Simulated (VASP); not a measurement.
# YTlO2 (R-3m) in VASP: G0W0 quasiparticle levels with LDA

Aim: the G0W0 quasiparticle levels of YTlO2 with LDA.

All numbers are computed with VASP 6.6.1; they aren't measurements. Logs are shortened: lines on timing, memory, paths and dates and some standing lists are left out, and cuts for length are marked.

## Step 1: The cell of the first run

It takes space group R-3m (No. 166, trigonal). Conventional cell: a = 3.479 Å, b = 3.479 Å, c = 19.330 Å, α = 90.00°, β = 90.00°, γ = 120.00°. Within 3.0 Å of Y (site symmetry -3m) lie 6 O at 2.30 Å. Within 3.8 Å of Tl (site symmetry -3m) lie 6 O at 2.91 Å and 6 Tl at 3.48 Å and 6 Y at 3.80 Å. Within 3.0 Å of O (site symmetry 3m) lie 3 Y at 2.30 Å and 3 Tl at 2.91 Å and 3 O at 3.00 Å.

## Step 2: G0W0 quasiparticle levels, LDA

Contents of POSCAR:

```
YTlO2
1.0
    1.7392543378      1.0041589601      6.4431756394
   -1.7392543378      1.0041589601      6.4431756394
    0.0000000000     -2.0083179203      6.4431756393
Y Tl O
1 1 2
Direct
    0.5000000000      0.5000000000      0.5000000000
    0.0000000000      0.0000000000      0.0000000000
    0.7756978650      0.7756978650      0.7756978650
    0.2243021350      0.2243021350      0.2243021350
```

Contents of INCAR.step1:

```
ALGO = Normal
EDIFF = 1E-8
ENCUT = 500
GGA = CA
ISMEAR = 0
LASPH = T
LCHARG = F
LREAL = F
LWAVE = T
NELM = 60
PREC = Accurate
SIGMA = 0.01
```

Contents of INCAR.step2:

```
ALGO = Exact
EDIFF = 1E-8
ENCUT = 500
GGA = CA
ISMEAR = 0
ISTART = 1
LASPH = T
LCHARG = F
LOPTICS = T
LREAL = F
LWAVE = T
NBANDS = 272
NELM = 1
PREC = Accurate
SIGMA = 0.01
```

Contents of INCAR.step3:

```
ALGO = EVGW0
EDIFF = 1E-8
ENCUT = 500
ENCUTGW = 140.0
GGA = CA
ISMEAR = 0
ISTART = 1
LASPH = T
LCHARG = F
LREAL = F
LWAVE = F
NBANDS = 272
NBANDSGW = 27
NELMGW = 1
NOMEGA = 48
PREC = Accurate
PRECFOCK = Fast
SIGMA = 0.01
```

Contents of KPOINTS:

```
k-points
0
Gamma
  4 4 4
```

Potentials or basis: VASP PAW LDA potentials, release 64 (Y_sv_GW, Tl_d_GW, O_GW).

Started as:

```sh
cat potpaw_LDA.64/Y_sv_GW/POTCAR potpaw_LDA.64/Tl_d_GW/POTCAR potpaw_LDA.64/O_GW/POTCAR > POTCAR
cp INCAR.step1 INCAR
mpirun -np 1 vasp_std > vasp.out
cp INCAR.step2 INCAR
mpirun -np 1 vasp_std > vasp.out
cp INCAR.step3 INCAR
mpirun -np 1 vasp_std > vasp.out
```

OUTCAR:

```text
EDIFF = 1E-8
   ENCUT = 500
   ENCUTGW = 140.0
   GGA = CA
   ISMEAR = 0
   ISTART = 1
   LASPH = T
   LREAL = F
   NELMGW = 1
   PREC = Accurate
   PRECFOCK = Fast

 ion  position               nearest neighbor table
   1  0.500  0.500  0.500-   4 2.30   3 2.30   4 2.30   4 2.30   3 2.30   3 2.30
   2  0.000  0.000  0.000-
   3  0.776  0.776  0.776-   1 2.30   1 2.30   1 2.30
   4  0.224  0.224  0.224-   1 2.30   1 2.30   1 2.30

  LATTYP: Found a trigonal (rhomboedric) cell.
 ALAT       =     6.7489149638
 COS(alpha) =     0.8671724158

  Lattice vectors:

 A1 = (   1.7392543378,   1.0041589601,   6.4431756394)
 A2 = (  -1.7392543378,   1.0041589601,   6.4431756394)
 A3 = (   0.0000000000,  -2.0083179203,   6.4431756393)

Analysis of symmetry for initial positions (statically):
=====================================================================
 Subroutine PRICEL returns:
 Original cell was already a primitive cell.

 Routine SETGRP: Setting up the symmetry group for a
 trigonal (rhombohedral) supercell.

 Subroutine GETGRP returns: Found 12 space group operations
 (whereof 12 operations were pure point group operations)
 out of a pool of 12 trial point group operations.

The static configuration has the point symmetry D_3d.

Analysis of symmetry for dynamics (positions and initial velocities):
=====================================================================
 Subroutine PRICEL returns:
 Original cell was already a primitive cell.

 Routine SETGRP: Setting up the symmetry group for a
 trigonal (rhombohedral) supercell.

 Subroutine GETGRP returns: Found 12 space group operations
 (whereof 12 operations were pure point group operations)
 out of a pool of 12 trial point group operations.

The dynamic configuration has the point symmetry D_3d.

 Subroutine INISYM returns: Found 12 space group operations
 (whereof 12 operations are pure point group operations),
 and found     1 'primitive' translations

----------------------------------------------------------------------------------------

                                     Primitive cell

  volume of cell :      67.5176

  direct lattice vectors                    reciprocal lattice vectors
     1.739254338  1.004158960  6.443175639     0.287479519  0.165976378  0.051734324
    -1.739254338  1.004158960  6.443175639    -0.287479519  0.165976378  0.051734324
     0.000000000 -2.008317920  6.443175639     0.000000000 -0.331952755  0.051734324

  length of vectors
     6.748914964  6.748914964  6.748914964     0.335959926  0.335959926  0.335959926

  position of ions in fractional coordinates (direct lattice)
     0.500000000  0.500000000  0.500000000
     0.000000000  0.000000000  0.000000000
     0.775697865  0.775697865  0.775697865
     0.224302135  0.224302135  0.224302135

  ion indices of the primitive-cell ions
   primitive index   ion index
                 1           1
                 2           2
                 3           3
                 4           4

----------------------------------------------------------------------------------------

 KPOINTS: k-points

Automatic generation of k-mesh.
 Grid dimensions read from file:
 generate k-points for:    4    4    4

 Generating k-lattice:

  Cartesian coordinates                     Fractional coordinates (reciprocal lattice)
     0.071869880  0.041494094  0.012933581     0.250000000  0.000000000  0.000000000
    -0.071869880  0.041494094  0.012933581     0.000000000  0.250000000  0.000000000
     0.000000000 -0.082988189  0.012933581     0.000000000  0.000000000  0.250000000

  Length of vectors
     0.083989981  0.083989981  0.083989981

  Shift w.r.t. Gamma in fractional coordinates (k-lattice)
     0.000000000  0.000000000  0.000000000

 Subroutine IBZKPT returns following result:
 ===========================================

 Found     13 irreducible k-points:

 Following reciprocal coordinates:
            Coordinates               Weight
  0.000000  0.000000  0.000000      1.000000
  0.250000  0.000000  0.000000      6.000000
  0.500000  0.000000  0.000000      3.000000
  0.250000  0.250000  0.000000      6.000000
  0.500000  0.250000 -0.000000     12.000000
 -0.250000  0.250000  0.000000      6.000000
  0.500000  0.500000  0.000000      3.000000
  0.250000  0.250000  0.250000      2.000000
  0.500000  0.250000  0.250000      6.000000
 -0.250000  0.250000  0.250000      6.000000
  0.500000  0.500000  0.250000      6.000000
 -0.250000  0.500000  0.250000      6.000000
  0.500000  0.500000  0.500000      1.000000
   k-points           NKPTS =     13   k-points in BZ     NKDIM =     64   number of bands    NBANDS=    272
   number of dos      NEDOS =    301   number of ions     NIONS =      4
   total plane-waves  NPLWV = 125000
   dimension x,y,z NGX =    50 NGY =   50 NGZ =   50
   dimension x,y,z NGXF=   100 NGYF=  100 NGZF=  100
   ions per type =               1   1   2
   NGX,Y,Z   is equivalent  to a cutoff of  12.32, 12.32, 12.32 a.u.
   NGXF,Y,Z  is equivalent  to a cutoff of  24.63, 24.63, 24.63 a.u.
 SYSTEM =  unknown system
   PREC   = accura    normal or accurate (medium, high low for compatibility)
   ISTART =      1    job   : 0-new  1-cont  2-samecut
   ICHARG =      0    charge: 1-file 2-atom 10-const
   ISPIN  =      1    spin polarized calculation?
   LNONCOLLINEAR =      F non collinear calculations
   LSORBIT =      F    spin-orbit coupling
   LASPH  =      T    aspherical Exc in radial PAW
   ENCUT  =  500.0 eV  36.75 Ry    6.06 a.u.  12.30 12.30 12.30*2*pi/ulx,y,z
   NELM   =     60;   NELMIN=  2; NELMDL=  0     # of ELM steps
   EDIFF  = 0.1E-07   stopping-criterion for ELM
   LREAL  =      F    real-space projection
   EDIFFG = 0.1E-06   stopping-criterion for IOM
   NSW    =      0    number of steps for IOM
   IBRION =     -1    ionic relax: 0-MD 1-quasi-New 2-CG
   NFREE  =      0    steps in history (QN), initial steepest desc. (CG)
   ISIF   =      0    stress and relaxation
   ISYM   =      3    0-nonsym 1-usesym 2-fastsym
   POTIM  = 0.5000    time-step for ionic-motion
   TEBEG  =    0.0;   TEEND  =   0.0 temperature during run
   PSTRESS=    0.0 pullay stress
   NELECT =      38.0000    total number of electrons
   NUPDOWN=      -1.0000    fix difference up-down
   EMIN   =  10.00;   EMAX   =-10.00  energy-range for DOS
   EFERMI =   0.00;   METHOD = LEGACY
   ISMEAR =     0;   SIGMA  =   0.01  broadening in eV -4-tet -1-fermi 0-gaus
   EFERMI_NEDOS =   21; number of points for ismear=-14 and -15
   IALGO  =     38    algorithm
   IMIX   =      4    mixing-type and parameters
     AMIX     =   0.40;   BMIX     =  1.00
     AMIX_MAG =   1.60;   BMIX_MAG =  1.00
  volume/ion in A,a.u.               =      16.88       113.91
  Fermi-wavevector in a.u.,A,eV,Ry     =   1.351649  2.554245 24.857214  1.826954
  Thomas-Fermi vector in A             =   2.479053
   LORBIT       =      0    0 simple, 1 ext, 2 COOP (PROOUT), +10 PAW based schemes
   GGA     = CA    functional components
   LHFCALC =     T    Hartree Fock is set to
   PRECFOCK=fast      Normal, Fast or Accurate (Low or Medium for compatibility)
   ENCUT4O =  -1.0   cutoff for four orbital integrals eV
   NKREDX  =     1    reduce k-point grid by
   NKREDY  =     1    reduce k-point grid by
   NKREDZ  =     1    reduce k-point grid by
   AEXX    =    1.0000 exact exchange contribution
   HFSCREEN=    0.0000 screening length (either q_TF or 0.3 A-1)
   HFSCREENC=   0.0000 screening length for correlation (either q_TF or 0.3 A-1)
   ENCUTFOCK=  -1.0 apply spherical cutoff to Coloumb kernel
   IVDW    =     0    specifies the selected vdW correction
   LEPSILON=     F    determine dielectric tensor
   LRPA    =     F    only Hartree local field effects (RPA)
   LRPAFORCE           =     F    calculate RPA forces
   ENCUTGW             = 140.0    cutoff for response function in eV
   ENCUTGWSOFT         = 112.0    soft cutoff for Coulomb kernel in GW response function in eV
   ENCUTLF             =  -1.0    cutoff for local field effects
   NELMGW              =     1    number of iterations in solving QP/BSE equation
   NELMHF              =     1    number of iterations in the inner HF iteration
   NKREDLFX            =     1    NKREDLFY  =   1   NKREDLFZ  =   1
 non-spin polarized calculation
 Gauss-broadening in eV      SIGMA  =   0.01
  energy-cutoff  :      500.00
  volume of cell :       67.52
 maximum number of plane-waves:      1725
 NGX is ok and might be reduce to    50
  NGX = 28; NGY = 28; NGZ = 28
   NGX = 25   NGY = 25   NGZ = 25
 maximum number of plane-waves:       259

 QP shifts <psi_nk| G(iteration)W_0 |psi_nk>: iteration 1
 for sc-GW calculations column KS-energies equals QP-energies in previous step
 and V_xc(KS)=  KS-energies - (<T + V_ion + V_H > + <T+V_H+V_ion>^1  + <V_x>^1)

 k-point   1 :       0.0000    0.0000    0.0000
  band No.  KS-energies  QP-energies   sigma(KS)   V_xc(KS)     V^pw_x(r,r')   Z            occupation Imag(sigma)

      1    -121.4038    -134.4452     -27.5189     -11.1070     -34.6644       0.7946       2.0000       1.4769
      2     -36.3990     -38.3101     -21.8900     -19.1972     -31.8634       0.7097       2.0000       2.5102
      3     -17.1211     -19.2385     -20.4697     -17.7847     -25.7857       0.7886       2.0000       1.3100
      4     -16.2780     -18.3342     -20.8601     -18.2790     -25.4493       0.7966       2.0000       1.0156
      5     -16.2780     -18.3342     -20.8601     -18.2790     -25.4493       0.7966       2.0000       1.0156
      6     -12.6647     -14.8673     -21.7032     -18.7378     -30.2198       0.7428       2.0000       2.2532
[... 19 lines left out ...]
     26      12.7675      14.7334     -14.3765     -16.7956      -9.7694       0.8126       0.0000      -0.7224
     27      13.7085      15.3232      -9.3804     -11.2564      -4.9386       0.8607       0.0000      -0.8581

 k-point   2 :       0.2500    0.0000    0.0000
  band No.  KS-energies  QP-energies   sigma(KS)   V_xc(KS)     V^pw_x(r,r')   Z            occupation Imag(sigma)

      1    -121.4038    -134.4380     -27.5191     -11.1074     -34.6644       0.7942       2.0000       1.4768
      2     -36.3553     -38.2627     -21.9128     -19.2295     -31.8761       0.7108       2.0000       2.4997
      3     -17.0374     -19.1474     -20.5409     -17.8670     -25.8946       0.7891       2.0000       1.3392
      4     -16.8630     -18.9788     -20.5527     -17.8809     -25.5564       0.7919       2.0000       1.1982
      5     -16.3707     -18.4406     -20.8084     -18.2087     -25.4329       0.7962       2.0000       1.0433
      6     -12.0685     -14.2356     -22.1354     -19.2275     -30.2348       0.7452       2.0000       2.0436
[... 19 lines left out ...]
     26      12.0871      13.6416      -9.9998     -11.8285      -5.6254       0.8501       0.0000      -0.7651
     27      13.1486      15.1333     -13.9985     -16.4284      -9.3065       0.8168       0.0000      -0.7906

 k-point   3 :       0.5000    0.0000    0.0000
  band No.  KS-energies  QP-energies   sigma(KS)   V_xc(KS)     V^pw_x(r,r')   Z            occupation Imag(sigma)

      1    -121.4038    -134.4412     -27.5194     -11.1075     -34.6645       0.7944       2.0000       1.4767
      2     -36.3109     -38.2188     -21.9359     -19.2617     -31.8889       0.7135       2.0000       2.4890
      3     -17.5617     -19.7067     -20.3430     -17.6206     -26.0669       0.7879       2.0000       1.5298
      4     -16.6364     -18.7455     -20.6192     -17.9678     -25.2208       0.7955       2.0000       1.0364
      5     -16.4609     -18.5429     -20.7590     -18.1422     -25.4171       0.7956       2.0000       1.0695
      6     -12.4012     -14.5818     -22.1201     -19.1660     -30.6984       0.7381       2.0000       2.2093
[... 19 lines left out ...]
     26      11.9605      12.9465      -8.4110      -9.5656      -4.1325       0.8539       0.0000      -0.7092
     27      12.7297      14.6743     -13.6952     -16.0697      -8.8964       0.8189       0.0000      -0.7626

 k-point   4 :       0.2500    0.2500    0.0000
  band No.  KS-energies  QP-energies   sigma(KS)   V_xc(KS)     V^pw_x(r,r')   Z            occupation Imag(sigma)

      1    -121.4038    -134.4691     -27.5191     -11.1072     -34.6644       0.7961       2.0000       1.4768
      2     -36.3553     -38.2655     -21.9128     -19.2291     -31.8760       0.7118       2.0000       2.4996
      3     -17.0384     -19.1478     -20.5395     -17.8649     -25.8937       0.7887       2.0000       1.3397
      4     -16.8620     -18.9784     -20.5543     -17.8829     -25.5574       0.7923       2.0000       1.1978
      5     -16.3706     -18.4422     -20.8085     -18.2087     -25.4330       0.7968       2.0000       1.0433
      6     -12.0539     -14.2209     -22.1749     -19.2658     -30.2856       0.7449       2.0000       2.0401
[... 215 lines left out ...]
      5     -16.3707     -18.4413     -20.8085     -18.2088     -25.4330       0.7965       2.0000       1.0433
      6     -12.0569     -14.2248     -22.1764     -19.2653     -30.2899       0.7447       2.0000       2.0407
[... 19 lines left out ...]
     26      12.4742      14.2019     -12.7618     -14.8565      -8.1398       0.8248       0.0000      -0.7165
     27      13.3906      15.3817     -13.6815     -16.1079      -8.9366       0.8206       0.0000      -0.8187

 k-point  12 :      -0.2500    0.5000    0.2500
  band No.  KS-energies  QP-energies   sigma(KS)   V_xc(KS)     V^pw_x(r,r')   Z            occupation Imag(sigma)

      1    -121.4038    -134.4790     -27.5194     -11.1073     -34.6645       0.7967       2.0000       1.4768
      2     -36.3108     -38.2209     -21.9358     -19.2612     -31.8888       0.7141       2.0000       2.4891
      3     -17.3155     -19.4526     -20.4269     -17.7195     -25.9544       0.7894       2.0000       1.4431
      4     -16.8279     -18.9343     -20.6192     -17.9598     -25.7060       0.7920       2.0000       1.2356
      5     -16.6165     -18.7264     -20.6338     -17.9850     -25.2457       0.7966       2.0000       1.0476
      6     -11.9543     -14.1150     -22.2971     -19.3930     -30.4088       0.7440       2.0000       2.0245
[... 19 lines left out ...]
     26      12.6695      14.6079     -13.9735     -16.3483      -9.1890       0.8162       0.0000      -0.7408
     27      13.2712      15.2410     -13.8967     -16.3066      -9.1347       0.8173       0.0000      -0.8085

 k-point  13 :       0.5000    0.5000    0.5000
  band No.  KS-energies  QP-energies   sigma(KS)   V_xc(KS)     V^pw_x(r,r')   Z            occupation Imag(sigma)

      1    -121.4038    -134.4709     -27.5189     -11.1069     -34.6644       0.7962       2.0000       1.4769
      2     -36.3990     -38.3098     -21.8900     -19.1973     -31.8634       0.7096       2.0000       2.5103
      3     -17.1271     -19.2458     -20.4599     -17.7719     -25.7822       0.7882       2.0000       1.3153
      4     -16.2780     -18.3346     -20.8601     -18.2789     -25.4494       0.7967       2.0000       1.0157
      5     -16.2780     -18.3346     -20.8601     -18.2789     -25.4494       0.7967       2.0000       1.0157
      6     -12.6112     -14.8057     -21.8230     -18.8626     -30.3700       0.7413       2.0000       2.2401
[... 19 lines left out ...]
     26      12.3239      14.1389     -12.9969     -15.2010      -8.5406       0.8235       0.0000      -0.6945
     27      14.1285      15.7989     -10.9844     -12.9752      -6.2894       0.8390       0.0000      -0.8628
```

Run time: 1.8 h. Hardware: 1 thread of Intel Xeon Platinum 8259CL at 2.50GHz (Skylake/Cascade Lake), shared host; peak memory 1.1 GiB.

Results:

```yaml
Quasiparticle_gap: 2.74 eV
Least_direct_quasiparticle_gap: 3.04 eV
Band_gap_of_the_starting_levels_on_the_mesh: 1.47 eV
Least_direct_gap_of_the_starting_levels_on_the_mesh: 1.64 eV
```

Caveat: the k points lie up to 0.53 Å⁻¹ apart; screening cutoff and mesh are small and nothing is extrapolated, so the quasiparticle values aren't converged; spin-orbit coupling is left out, which moves the levels of the heavy elements.

Checking the settings:

There is a warning in the output of the VASP run above:

```
Automatic setting of frequency mesh for GW failed. Frequency mesh
properly not suitable for determining QP energies. Consider
increasing number of kpoints.
```

The frequency grid, with NOMEGA = 48 and OMEGAMAX left to VASP, is too coarse for a Kohn–Sham gap of 1.47 eV. The warning speaks of k-points, but it appears when OMEGAMAX/NOMEGA is more than about half the Kohn–Sham gap, and a denser frequency grid ends it on the same k mesh.

So the calculation was run again with these lines in the INCAR, and nothing else changed:

```
NOMEGA = 96
OMEGAMAX = 30
```

The warning no longer appears. A third run, with NOMEGA = 192, tests whether that is enough.

|  | first run | second run | third run |
| --- | --- | --- | --- |
| quasiparticle gap (eV) | 2.74 | 2.16 | 2.14 |
| least direct quasiparticle gap (eV) | 3.04 | 2.47 | 2.46 |

The coarse grid made the gap 0.58 eV wider than the second run's. Refining further moves it by only 0.02 eV, so about 2.14 eV is the value to keep from these settings. The k mesh, the bands and the response cutoff are unchanged, so this says nothing about their convergence.

All runs used VASP 6.6.1, the later ones in a build with local bug fixes that don't change this comparison. The second took 57 min on one core of an Intel Xeon 6975P-C, on a shared host.
